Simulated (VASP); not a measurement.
# GdMn with r2SCAN: from relaxation to properties, part 5 of 5

What structure does GdMn take at this level, and what are its properties? The cell is invented: it takes the structure of COD entry 1522842, TbMg (space group 221 there), with all of its atoms replaced by other elements, volume scaled by an estimate. It may not be a known or stable phase. Left out of this account: at least 1 further run (core levels: core levels are not valid at this level).

VASP 6.6.1; r2SCAN, spin-polarised from a ferromagnetic start; plane waves and PAW (Gd, Mn_pv); invented cell.

Still holding for the runs below: The magnetic state follows from one typed start and may not be the lowest. The k-mesh is coarse for a metal. Without U or exact exchange f electrons of an open shell on Gd come out too delocalised, which can shrink the cell and pin f bands at the Fermi level.

So far, moment of the cell, from the last line of the log (μB): step 2 (rough relaxation of the start cell) 11.1; step 5 (band structure (r2SCAN)) 11.1; step 6 (total and projected DOS (r2SCAN)) 11.1; step 7 (optical spectrum (r2SCAN)) 10.9. The relaxed cell has a = 3.628 Å (conventional setting).

The structure was built from a prototype and need not be the compound's stable phase.

**8. Density of states (r2SCAN) with a changed input**

Here the states are counted by energy and projected on the atoms. Some settings are moved from the usual, to see what they do.

File INCAR:

```
SYSTEM = GdMn
PREC = Accurate
ENCUT = 700
EDIFF = 1E-06
NELM = 100
ISMEAR = -5
SIGMA = 0.05
LREAL = .FALSE.
ALGO = Normal
METAGGA = R2SCAN
LASPH = .TRUE.
NBANDS = 28
ISPIN = 2
MAGMOM = 6.711 4.01
LMAXMIX = 6
LORBIT = 11
LWAVE = .FALSE.
LCHARG = .FALSE.
NEDOS = 2001
```

File POSCAR:

```
GdMn
1.0
    3.6276730206      0.0000000000      0.0000000000
    0.0000000000      3.6276730206      0.0000000000
    0.0000000000      0.0000000000      3.6276730206
Gd Mn
1 1
Direct
    0.5000000000      0.5000000000      0.5000000000
    0.0000000000      0.0000000000      0.0000000000
```

File KPOINTS:

```
Automatic mesh
0
Gamma
2 2 2
0 0 0
```

Potentials, in the order of the species: Gd and Mn_pv (PBE family, release 64).

Launch:

```bash
> mpirun -np 1 vasp_std
```

The program printed:

```text
[... set-up lines as in an earlier step ...]
 entering main loop
       N       E                     dE             d eps       ncg     rms          rms(c)
DAV:   1     0.225833106528E+03    0.22583E+03   -0.16357E+04   664   0.677E+03
DAV:   2    -0.216394926713E+02   -0.24747E+03   -0.21947E+03   596   0.654E+02
DAV:   3    -0.578079226785E+02   -0.36168E+02   -0.35298E+02   676   0.164E+02
DAV:   4    -0.624361135518E+02   -0.46282E+01   -0.45789E+01   888   0.445E+01
DAV:   5    -0.628604325994E+02   -0.42432E+00   -0.42318E+00   720   0.155E+01    0.925E+01
DAV:   6    -0.565581961072E+02    0.63022E+01   -0.47977E+01   540   0.154E+02    0.930E+01
DAV:   7    -0.559011202811E+02    0.65708E+00   -0.21457E+01   608   0.425E+01    0.557E+01
DAV:   8    -0.562132656604E+02   -0.31215E+00   -0.37713E+00   600   0.324E+01    0.507E+01
DAV:   9    -0.560301384939E+02    0.18313E+00   -0.18601E+00   544   0.555E+01    0.261E+01
DAV:  10    -0.559981375098E+02    0.32001E-01   -0.78267E-01   628   0.141E+01    0.133E+01
DAV:  11    -0.561006628279E+02   -0.10253E+00   -0.26382E-01   688   0.878E+00    0.967E+00
DAV:  12    -0.560250222968E+02    0.75641E-01   -0.81586E-02   660   0.362E+00    0.443E+00
DAV:  13    -0.560076020764E+02    0.17420E-01   -0.44388E-02   592   0.223E+00    0.238E+00
DAV:  14    -0.560074311291E+02    0.17095E-03   -0.54084E-03   692   0.696E-01    0.121E+00
DAV:  15    -0.560011406297E+02    0.62905E-02   -0.41971E-03   660   0.944E-01    0.985E-01
DAV:  16    -0.559991196827E+02    0.20209E-02   -0.33327E-03   732   0.875E-01    0.902E-01
DAV:  17    -0.559996984946E+02   -0.57881E-03   -0.52222E-04   672   0.305E-01    0.569E-01
DAV:  18    -0.559996279045E+02    0.70590E-04   -0.86165E-05   744   0.141E-01    0.201E-01
DAV:  19    -0.559993729824E+02    0.25492E-03   -0.22613E-04   624   0.249E-01    0.146E-01
DAV:  20    -0.559997788119E+02   -0.40583E-03   -0.41114E-05   648   0.749E-02    0.412E-02
DAV:  21    -0.559998357632E+02   -0.56951E-04   -0.54983E-06   572   0.316E-02    0.147E-02
DAV:  22    -0.559997142100E+02    0.12155E-03   -0.36012E-06   484   0.114E-02    0.190E-02
DAV:  23    -0.559996939884E+02    0.20222E-04   -0.35491E-07   296   0.110E-02    0.112E-02
DAV:  24    -0.559996944450E+02   -0.45664E-06   -0.10829E-07   304   0.626E-03
   1 F= -.55999694E+02 E0= -.55999694E+02  d E =0.000000E+00  mag=    11.8229
 [... a notice as in an earlier step ...]
```

Run time: 53 s. Hardware: 1 MPI rank of AMD EPYC 9R45, shared host; peak memory 0.2 GiB.

OUTCAR, selected parts (step 8):

```text
   k-points           NKPTS =      4   k-points in BZ     NKDIM =      4   number of bands    NBANDS=     28

   ENCUT  =  700.0 eV  51.45 Ry    7.17 a.u.   7.83  7.83  7.83*2*pi/ulx,y,z

   NELECT =      31.0000    total number of electrons

 E-fermi :   4.6377

 spin component 1
 k-point     1 :       0.0000    0.0000    0.0000
  band No.  band energies     occupation
    ...
     17       0.2179      1.00000
     18       1.1154      1.00000
     19       1.1154      1.00000
     20       1.1154      1.00000
     21       5.0431      0.82687
     22       5.0431      0.15327
     23       9.1235      0.00000
     24       9.1235      0.00000
     25       9.1235      0.00000
     26      10.0873      0.00000
    ...

 k-point     2 :       0.5000    0.0000    0.0000
  band No.  band energies     occupation
    ...
     17       0.9839      1.00000
     18       1.0826      1.00000
     19       1.0826      1.00000
     20       1.2773      1.00000
     21       2.2697      1.06012
     22       4.7271      0.18703
     23       5.9157      0.00000
     24       5.9157      0.00000
     25       8.9899      0.00000
     26      10.4897      0.00000
    ...

  Total       -0.1602852     -0.1602852     -0.1602852      0.0000000     -0.0000000      0.0000000
  in kB       -5.3792242     -5.3792242     -5.3792242      0.0000000     -0.0000000      0.0000000
  external PRESSURE =      -5.3792242 kB  Pullay stress =       0.0000000 kB

 POSITION                                       TOTAL-FORCE (eV/Angst)
 -----------------------------------------------------------------------------------
      1.81384      1.81384      1.81384         0.000000      0.000000      0.000000
      0.00000      0.00000      0.00000         0.000000      0.000000      0.000000
 -----------------------------------------------------------------------------------
    total drift:                                0.000000      0.000000     -0.000000

  FREE ENERGIE OF THE ION-ELECTRON SYSTEM (eV)
  ---------------------------------------------------
  free  energy   TOTEN  =       -55.9996944450 eV

  energy  without entropy=      -55.9996944450  energy(sigma->0) =      -55.99969445

 magnetization (x)
# of ion       s       p       d       f       tot
--------------------------------------------------
    1       -0.020  -0.072   0.037   6.875   6.819
    2        0.062   0.102   4.028   0.000   4.193
--------------------------------------------------
tot          0.042   0.030   4.065   6.875  11.012

[... 3 parts as in an earlier step ...]

[... 13 further parts left out ...]
```

The run converged; its settings lie outside those of the reference runs, so its numbers are set aside.

Against the sound run on this cell (total and projected DOS (r2SCAN)) the energy at zero smearing moves by -163.0 meV an atom and the pressure by -0.49 GPa.

Settings moved from the usual: k-mesh = 2×2×2 and ENCUT = 700. KPOINTS differs too.

The mesh holds 4 irreducible points against 35.

**9. Summary of results**

```yaml
relaxed_volume: 23.87 Å³/atom
relaxed_conventional_cell_a_b_c: 3.628, 3.628, 3.628 Å
space_group_after_relaxing_within_0p02_a: Pm-3m (No. 221)
moment_of_the_cell_8x8x8_mesh: 11.1 μB
largest_site_moment_8x8x8_mesh: 6.72 μB on Gd1
band_gap: none, a metal
dos_at_the_fermi_level: 1.27 states/eV/cell
```

In words: With r2SCAN, GdMn relaxes to 23.87 Å³/atom in space group Pm-3m, comes out as a metal and keeps moments of up to 6.72 μB (8×8×8 mesh). Band structure (r2SCAN), spin up: Of the bands kept, 2 cross the Fermi level on this path. Band structure (r2SCAN), spin down: Of the bands kept, 2 cross the Fermi level on this path. Spin-orbit coupling is left out, and with elements this heavy it would split and shift bands near the Fermi level. The k-sampling is coarse for a metal, so the Fermi level, moments, pressures and the shape of the cell carry errors. Only the typed magnetic starts were tried, so the magnetic ground state may differ and with it the other results. No search among competing phases was made. All values are for a static lattice at zero temperature.

**Rerun: too few bands**

The main run discussed here is from an earlier part, so its input isn't shown above.

The log of the cell relaxation of GdMn at r2SCAN with PREC = Accurate has this warning:

```text
 -----------------------------------------------------------------------------
|                                                                             |
|           W    W    AA    RRRRR   N    N  II  N    N   GGGG   !!!           |
|           W    W   A  A   R    R  NN   N  II  NN   N  G    G  !!!           |
|           W    W  A    A  R    R  N N  N  II  N N  N  G       !!!           |
|           W WW W  AAAAAA  RRRRR   N  N N  II  N  N N  G  GGG   !            |
|           WW  WW  A    A  R   R   N   NN  II  N   NN  G    G                |
|           W    W  A    A  R    R  N    N  II  N    N   GGGG   !!!           |
|                                                                             |
|     Your highest band is occupied at some k-points! Unless you are          |
|     performing a calculation for an insulator or semiconductor, without     |
|     unoccupied bands, you have included TOO FEW BANDS!! Please increase     |
|     the parameter NBANDS in file INCAR to ensure that the highest band      |
|     is unoccupied at all k-points. It is always recommended to include      |
|     a few unoccupied bands to accelerate the convergence of                 |
|     molecular-dynamics runs (even for insulators or semiconductors),        |
|     since the presence of unoccupied bands improves wavefunction            |
|     prediction and helps to suppress 'band-crossings'.                      |
|                                                                             |
 -----------------------------------------------------------------------------
```

With 22 bands, the top one holds electrons at some k points. With no empty band above it, the run can't tell whether further states should hold some too. If they should, the Fermi level and all that follows from it are off.

The rerun has more bands. Changes to INCAR:

```diff
-NBANDS = 22
+NBANDS = 40
+KPAR = 2
```

KPAR shares the k points among the ranks. Before and after:

| run | bands | volume (Å³/atom) | lattice constant a (Å) | moment of the cell (μB) | wall time |
| --- | --- | --- | --- | --- | --- |
| first run | 22 | 23.870 | 3.628 | 11.080 | 2.7 min |
| the same again | 22 | 23.871 | 3.628 | 11.080 | 2.6 min |
| test | 32 | 23.895 | 3.629 | 11.080 | 3 min |
| rerun | 40 | 23.870 | 3.628 | 11.080 | 3 min |

The last two rows agree within 0.026 Å³/atom, 0.002 Å and 0.001 μB, so these results are converged in this setting to about that. The warning on the bands is gone from the rerun's log. The first run was on 1 MPI rank of AMD EPYC 9R45 (Zen 5), shared host. The new runs used another build of VASP 6.6.1, on 2 MPI ranks of AMD EPYC (Zen 3) in a virtual machine, shared host.

Other runs of this study shared this setting, and were rerun too:

| run | quantity | first | rerun | wall time, on various hosts |
| --- | --- | --- | --- | --- |
| r2SCAN cell relaxation, first cell vector 3.559 Å, MAGMOM 7 4 | moment of the cell (μB) | 11.080 | 11.081 | 61 s (1 rank) → 64 s (2 ranks) |
| r2SCAN run, first cell vector 3.628 Å, MAGMOM 7 4 | moment of the cell (μB) | 11.080 | 11.080 | 92 s (1 rank) → 81 s (2 ranks) |
| r2SCAN run, first cell vector 3.628 Å, MAGMOM 6.711 4.01 | moment of the cell (μB) | 11.080 | 11.080 | 90 s (1 rank) → 75 s (2 ranks) |

The tabulated results hardly change.

[Lines on the potential files, build, host, timing and source positions are cut from VASP's logs without a mark.]

[Logs are printed without paths, hosts, clocks, repeated set-up lines and the standing remarks that a program may print on its own settings, such as how far it seeks lower states.]

[Hosts, paths, dates, database ids (printed as entryN), source tags and the programs' standing remarks are cut or masked in the printed files.]

[In band tables of VASP the shares of atoms and orbitals are scaled to a sum of 1 inside the atoms' spheres.]
